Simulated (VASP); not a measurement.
# Sb in VASP: work function with PBE

Aim: the work function of Sb with PBE.

Program: VASP 6.6.1. These are calculated values, not measurements. Logs are shortened: lines on timing, memory, paths and dates and some standing lists are left out, and cuts for length are marked.

## 1. The cell of the first run

The cell holds a slab with vacuum, 7 atoms: a = 3.369 Å, b = 3.369 Å, c = 30.990 Å, α = 90.00°, β = 90.00°, γ = 120.00°.

## 2. Work function, PBE (the (0 0 1) slab of Sb, cut from the database cell, not relaxed)

INCAR

```
PREC = Accurate
ENCUT = 520
EDIFF = 1E-6
ISMEAR = 0
SIGMA = 0.05
LREAL = False
LASPH = True
NELM = 60
ALGO = Normal
ISIF = 2
LWAVE = False
LCHARG = True
LDIPOL = True
IDIPOL = 3
DIPOL = 0.5 0.5 0.500
GGA = PE
LELF = True
LVHAR = True
LVACPOTAV = True
```

KPOINTS

```
Automatic mesh
0
Gamma
  9 9 1
```

POSCAR

```
Sb
1.0
    3.3690001795      0.0000000000      0.0000000000
   -1.6845000897      2.9176397408      0.0000000000
    0.0000000000      0.0000000000     30.9900000000
Sb
7
Direct
    0.6666666667      0.3333333334      0.2420135528
    0.3333333333      0.6666666666      0.3280090352
    0.6666666667      0.3333333334      0.4140045176
    0.3333333333      0.6666666666      0.5000000000
    0.6666666667      0.3333333334      0.5859954824
    0.3333333333      0.6666666666      0.6719909648
    0.6666666667      0.3333333334      0.7579864472
```

Potentials or basis: VASP PAW PBE potentials, release 64 (Sb).

On the command line:

```sh
$ cat potpaw_PBE.64/Sb/POTCAR > POTCAR
$ mpirun -np 1 vasp_std > vasp.out
```

OUTCAR:

```text
PREC = Accurate
   ENCUT = 520
   EDIFF = 1E-6
   ISMEAR = 0
   LREAL = False
   LASPH = True
   NELM = 60
   ISIF = 2
   GGA = PE

 ion  position               nearest neighbor table
   1  0.667  0.333  0.242-   2 3.30   2 3.30   2 3.30
   2  0.333  0.667  0.328-   1 3.30   3 3.30   1 3.30   3 3.30   1 3.30   3 3.30
   3  0.667  0.333  0.414-   2 3.30   4 3.30   2 3.30   4 3.30   2 3.30   4 3.30
   4  0.333  0.667  0.500-   3 3.30   5 3.30   3 3.30   5 3.30   3 3.30   5 3.30
   5  0.667  0.333  0.586-   4 3.30   6 3.30   4 3.30   6 3.30   4 3.30   6 3.30
   6  0.333  0.667  0.672-   7 3.30   5 3.30   7 3.30   5 3.30   7 3.30   5 3.30
   7  0.667  0.333  0.758-   6 3.30   6 3.30   6 3.30

  LATTYP: Found a hexagonal cell.
 ALAT       =     3.3690001795
 C/A-ratio  =     9.1985747548

  Lattice vectors:

 A1 = (   3.3690001795,   0.0000000000,   0.0000000000)
 A2 = (  -1.6845000897,   2.9176397408,   0.0000000000)
 A3 = (   0.0000000000,   0.0000000000,  30.9900000000)

Analysis of symmetry for initial positions (statically):
=====================================================================
 Subroutine PRICEL returns:
 Original cell was already a primitive cell.

 Routine SETGRP: Setting up the symmetry group for a
 hexagonal supercell.

 Subroutine GETGRP returns: Found 12 space group operations
 (whereof 12 operations were pure point group operations)
 out of a pool of 24 trial point group operations.

The static configuration has the point symmetry D_3h.

Analysis of symmetry for dynamics (positions and initial velocities):
=====================================================================
 Subroutine PRICEL returns:
 Original cell was already a primitive cell.

 Routine SETGRP: Setting up the symmetry group for a
 hexagonal supercell.

 Subroutine GETGRP returns: Found 12 space group operations
 (whereof 12 operations were pure point group operations)
 out of a pool of 24 trial point group operations.

The dynamic configuration has the point symmetry D_3h.

 Subroutine INISYM returns: Found 12 space group operations
 (whereof 12 operations are pure point group operations),
 and found     1 'primitive' translations

----------------------------------------------------------------------------------------

                                     Primitive cell

  volume of cell :     304.6171

  direct lattice vectors                    reciprocal lattice vectors
     3.369000179  0.000000000  0.000000000     0.296823968  0.171371398  0.000000000
    -1.684500090  2.917639741  0.000000000     0.000000000  0.342742795  0.000000000
     0.000000000  0.000000000 30.990000000     0.000000000  0.000000000  0.032268474

  length of vectors
     3.369000179  3.369000179 30.990000000     0.342742795  0.342742795  0.032268474

  position of ions in fractional coordinates (direct lattice)
     0.666666667  0.333333333  0.242013553
     0.333333333  0.666666667  0.328009035
     0.666666667  0.333333333  0.414004518
     0.333333333  0.666666667  0.500000000
     0.666666667  0.333333333  0.585995482
     0.333333333  0.666666667  0.671990965
     0.666666667  0.333333333  0.757986447

  ion indices of the primitive-cell ions
   primitive index   ion index
                 1           1
                 2           2
                 3           3
                 4           4
                 5           5
                 6           6
                 7           7

----------------------------------------------------------------------------------------

 KPOINTS: Automatic mesh

Automatic generation of k-mesh.
 Grid dimensions read from file:
 generate k-points for:    9    9    1

 Generating k-lattice:

  Cartesian coordinates                     Fractional coordinates (reciprocal lattice)
     0.032980441  0.019041266  0.000000000     0.111111111  0.000000000  0.000000000
     0.000000000  0.038082533  0.000000000     0.000000000  0.111111111  0.000000000
     0.000000000  0.000000000  0.032268474     0.000000000  0.000000000  1.000000000

  Length of vectors
     0.038082533  0.038082533  0.032268474

  Shift w.r.t. Gamma in fractional coordinates (k-lattice)
     0.000000000  0.000000000  0.000000000

 Subroutine IBZKPT returns following result:
 ===========================================

 Found     12 irreducible k-points:

 Following reciprocal coordinates:
            Coordinates               Weight
  0.000000  0.000000  0.000000      1.000000
  0.111111  0.000000  0.000000      6.000000
  0.222222  0.000000  0.000000      6.000000
  0.333333  0.000000  0.000000      6.000000
  0.444444  0.000000  0.000000      6.000000
  0.111111  0.111111  0.000000      6.000000
  0.222222  0.111111  0.000000     12.000000
  0.333333  0.111111  0.000000     12.000000
  0.444444  0.111111  0.000000      6.000000
  0.222222  0.222222  0.000000      6.000000
  0.333333  0.222222  0.000000     12.000000
  0.333333  0.333333  0.000000      2.000000
   k-points           NKPTS =     12   k-points in BZ     NKDIM =     12   number of bands    NBANDS=     21
   number of dos      NEDOS =    301   number of ions     NIONS =      7
   total plane-waves  NPLWV = 188160
   dimension x,y,z NGX =    28 NGY =   28 NGZ =  240
   dimension x,y,z NGXF=    56 NGYF=   56 NGZF=  480
   ions per type =               7
   NGX,Y,Z   is equivalent  to a cutoff of  13.82, 13.82, 12.87 a.u.
   NGXF,Y,Z  is equivalent  to a cutoff of  27.63, 27.63, 25.75 a.u.
 SYSTEM =  unknown system
   PREC   = accura    normal or accurate (medium, high low for compatibility)
   ISTART =      0    job   : 0-new  1-cont  2-samecut
   ICHARG =      2    charge: 1-file 2-atom 10-const
   ISPIN  =      1    spin polarized calculation?
   LNONCOLLINEAR =      F non collinear calculations
   LSORBIT =      F    spin-orbit coupling
   LASPH  =      T    aspherical Exc in radial PAW
   ENCUT  =  520.0 eV  38.22 Ry    6.18 a.u.   6.26  6.26 57.62*2*pi/ulx,y,z
   NELM   =     60;   NELMIN=  2; NELMDL= -5     # of ELM steps
   EDIFF  = 0.1E-05   stopping-criterion for ELM
   LREAL  =      F    real-space projection
   EDIFFG = 0.1E-04   stopping-criterion for IOM
   NSW    =      0    number of steps for IOM
   IBRION =     -1    ionic relax: 0-MD 1-quasi-New 2-CG
   NFREE  =      0    steps in history (QN), initial steepest desc. (CG)
   ISIF   =      2    stress and relaxation
   ISYM   =      2    0-nonsym 1-usesym 2-fastsym
   POTIM  = 0.5000    time-step for ionic-motion
   TEBEG  =    0.0;   TEEND  =   0.0 temperature during run
   PSTRESS=    0.0 pullay stress
   NELECT =      35.0000    total number of electrons
   NUPDOWN=      -1.0000    fix difference up-down
   EMIN   =  10.00;   EMAX   =-10.00  energy-range for DOS
   EFERMI =   0.00;   METHOD = LEGACY
   ISMEAR =     0;   SIGMA  =   0.05  broadening in eV -4-tet -1-fermi 0-gaus
   EFERMI_NEDOS =   21; number of points for ismear=-14 and -15
   IALGO  =     38    algorithm
   IMIX   =      4    mixing-type and parameters
     AMIX     =   0.40;   BMIX     =  1.00
     AMIX_MAG =   1.60;   BMIX_MAG =  1.00
  volume/ion in A,a.u.               =      43.52       293.67
  Fermi-wavevector in a.u.,A,eV,Ry     =   0.795877  1.503990  8.618210  0.633421
  Thomas-Fermi vector in A             =   1.902291
   LORBIT       =      0    0 simple, 1 ext, 2 COOP (PROOUT), +10 PAW based schemes
   GGA     = PE    functional components
   LHFCALC =     F    Hartree Fock is set to
   AEXX    =    0.0000 exact exchange contribution
   IVDW    =     0    specifies the selected vdW correction
   LEPSILON=     F    determine dielectric tensor
   LRPA    =     F    only Hartree local field effects (RPA)
 non-spin polarized calculation
 Gauss-broadening in eV      SIGMA  =   0.05
  energy-cutoff  :      520.00
  volume of cell :      304.62
 maximum number of plane-waves:      8251
 NGX is ok and might be reduce to    28
   NGX = 13   NGY = 13   NGZ =115

 number of electron      35.0000000 magnetization

 dipolmoment           0.000000      0.000000      0.000000 electrons x Angstroem

 Free energy of the ion-electron system (eV)
  ---------------------------------------------------
  entropy T*S    EENTRO =        -0.00614689
  ext. energy  EPLUGINS =         0.00000000
  ---------------------------------------------------
  free energy    TOTEN  =       -26.58845956 eV

  energy without entropy =      -26.58231267  energy(sigma->0) =      -26.58538611

 E-fermi :   3.8443     XC(G=0):  -6.7529

 val. band max:        3.8358911158   @ k =   0.2222   0.2222   0.0000
 cond. band min:       3.8867468505   @ k =   0.4444   0.0000   0.0000
 fundamental gap:      0.0508557348
 Fermi energy:         3.8443083158

 k-point     1 :       0.0000    0.0000    0.0000
  band No.  band energies     occupation
      1      -9.3531      2.00000
      2      -9.0462      2.00000
      3      -8.5574      2.00000
      4      -7.8926      2.00000
      5      -7.1192      2.00000
      6      -6.2518      2.00000
[... 13 lines left out ...]
     20       7.6960      0.00000
     21       7.6960      0.00000

 k-point     2 :       0.1111    0.0000    0.0000
  band No.  band energies     occupation
      1      -9.1363      2.00000
      2      -8.8300      2.00000
      3      -8.3425      2.00000
      4      -7.6800      2.00000
      5      -6.9109      2.00000
      6      -6.0508      2.00000
[... 13 lines left out ...]
     20       7.0834      0.00000
     21       7.1461      0.00000
[... 199 lines left out ...]
      5      -4.1631      2.00000
      6      -3.9521      2.00000
[... 13 lines left out ...]
     20       2.4744      2.00000
     21       3.2924      2.00000

 k-point    12 :       0.3333    0.3333    0.0000
  band No.  band energies     occupation
      1      -4.5821      2.00000
      2      -4.5469      2.00000
      3      -4.4443      2.00000
      4      -4.3771      2.00000
      5      -4.3163      2.00000
      6      -4.0099      2.00000
[... 13 lines left out ...]
     20       2.0440      2.00000
     21       2.6181      2.00000

------------------------ aborting loop because EDIFF is reached ----------------------------------------

  FORCE on cell =-STRESS in cart. coord.  units (eV):
  Direction    XX          YY          ZZ          XY          YZ          ZX
  --------------------------------------------------------------------------------------
  -------------------------------------------------------------------------------------
  Total        2.2774882      2.2774882      0.0343509      0.0000000     -0.0000000      0.0000000
  in kB       11.9787759     11.9787759      0.1806733      0.0000000     -0.0000000      0.0000000
  external PRESSURE =       8.0460750 kB  Pullay stress =       0.0000000 kB

 VOLUME and BASIS-vectors are now :
 -----------------------------------------------------------------------------
  energy-cutoff  :      520.00
  volume of cell :      304.62
      direct lattice vectors                 reciprocal lattice vectors
     3.369000179  0.000000000  0.000000000     0.296823968  0.171371398  0.000000000
    -1.684500090  2.917639741  0.000000000     0.000000000  0.342742795  0.000000000
     0.000000000  0.000000000 30.990000000     0.000000000  0.000000000  0.032268474

 POSITION                                       TOTAL-FORCE (eV/Angst)
 -----------------------------------------------------------------------------------
      1.68450      0.97255      7.50000         0.000000     -0.000000      0.268899
      0.00000      1.94509     10.16500        -0.000000     -0.000000     -0.508103
      1.68450      0.97255     12.83000         0.000000      0.000000      0.203931
      0.00000      1.94509     15.49500         0.000000     -0.000000      0.000000
      1.68450      0.97255     18.16000        -0.000000     -0.000000     -0.203931
      0.00000      1.94509     20.82500         0.000000      0.000000      0.508103
      1.68450      0.97255     23.49000        -0.000000     -0.000000     -0.268899
 -----------------------------------------------------------------------------------
    total drift:                                0.000000     -0.000000      0.000000

  FREE ENERGIE OF THE ION-ELECTRON SYSTEM (eV)
  ---------------------------------------------------
  free  energy   TOTEN  =       -26.5884595603 eV

  energy  without entropy=      -26.5823126688  energy(sigma->0) =      -26.58538611

 vacuum level on the upper side and lower side of the slab         7.829         7.829
```

It took 4.1 min on 1 thread of Intel Xeon Platinum 8259CL at 2.50GHz (Skylake/Cascade Lake), shared host; peak memory 0.45 GiB.

Results:

```yaml
Free_energy: -26.5885 eV
Largest_force: 0.508 eV/Å
Work_function_of_the_upper_face: 3.98 eV
Work_function_of_the_lower_face: 3.98 eV
```

Forces on the atoms (eV/Å):
```
Sb   0.000  0.000  0.269
Sb   0.000  0.000 -0.508
Sb   0.000  0.000  0.204
Sb   0.000  0.000  0.000
Sb   0.000  0.000 -0.204
Sb   0.000  0.000  0.508
Sb   0.000  0.000 -0.269
```

Levels at points of the mesh, in eV from the Fermi level:
| k point | band 15 | band 16 | band 17 | band 18 | band 19 | band 20 |
| --- | --- | --- | --- | --- | --- | --- |
| (0.00, 0.00, 0.00) | 3.27 | 3.51 | 3.51 | 3.60 | 3.78 | 3.85 |

Caveat: the bands computed are all filled at some k points, so no gap is given. Spin-orbit coupling is left out, which matters for the levels of Sb.

Checking the settings:

There is a warning in the output of the VASP run above:

```
Your highest band is occupied at some k-points! Unless you are
performing a calculation for an insulator or semiconductor, without
unoccupied bands, you have included TOO FEW BANDS!! Please increase
the parameter NBANDS in file INCAR to ensure that the highest band
is unoccupied at all k-points. It is always recommended to include
a few unoccupied bands to accelerate the convergence of
molecular-dynamics runs (even for insulators or semiconductors),
since the presence of unoccupied bands improves wavefunction
prediction and helps to suppress 'band-crossings'.
```

With 21 bands the highest one wasn't always empty. A run without an empty band can't tell whether further states should be occupied, and if they should, its results are off.

The run was repeated with this line in the INCAR, and nothing else changed:

```
NBANDS = 30
```

The warning no longer appears.

|  | first run | second run |
| --- | --- | --- |
| energy per atom, σ → 0 (eV) | -3.7979 | -3.8166 |
| pressure (GPa) | 0.80 | 0.72 |
| largest force on an atom (eV/Å) | 0.508 | 0.376 |

With the change the energy per atom falls by 0.0187 eV and the largest force falls by 0.132 eV/Å. As far as this setting goes, the second run's values are the better ones. The other settings and the input cell are as before, and weren't tested.

Both runs used VASP 6.6.1, the later one in a build with local bug fixes that don't change this comparison. The second took 180 s on one core of an Intel Xeon 6975P-C, on a shared host.
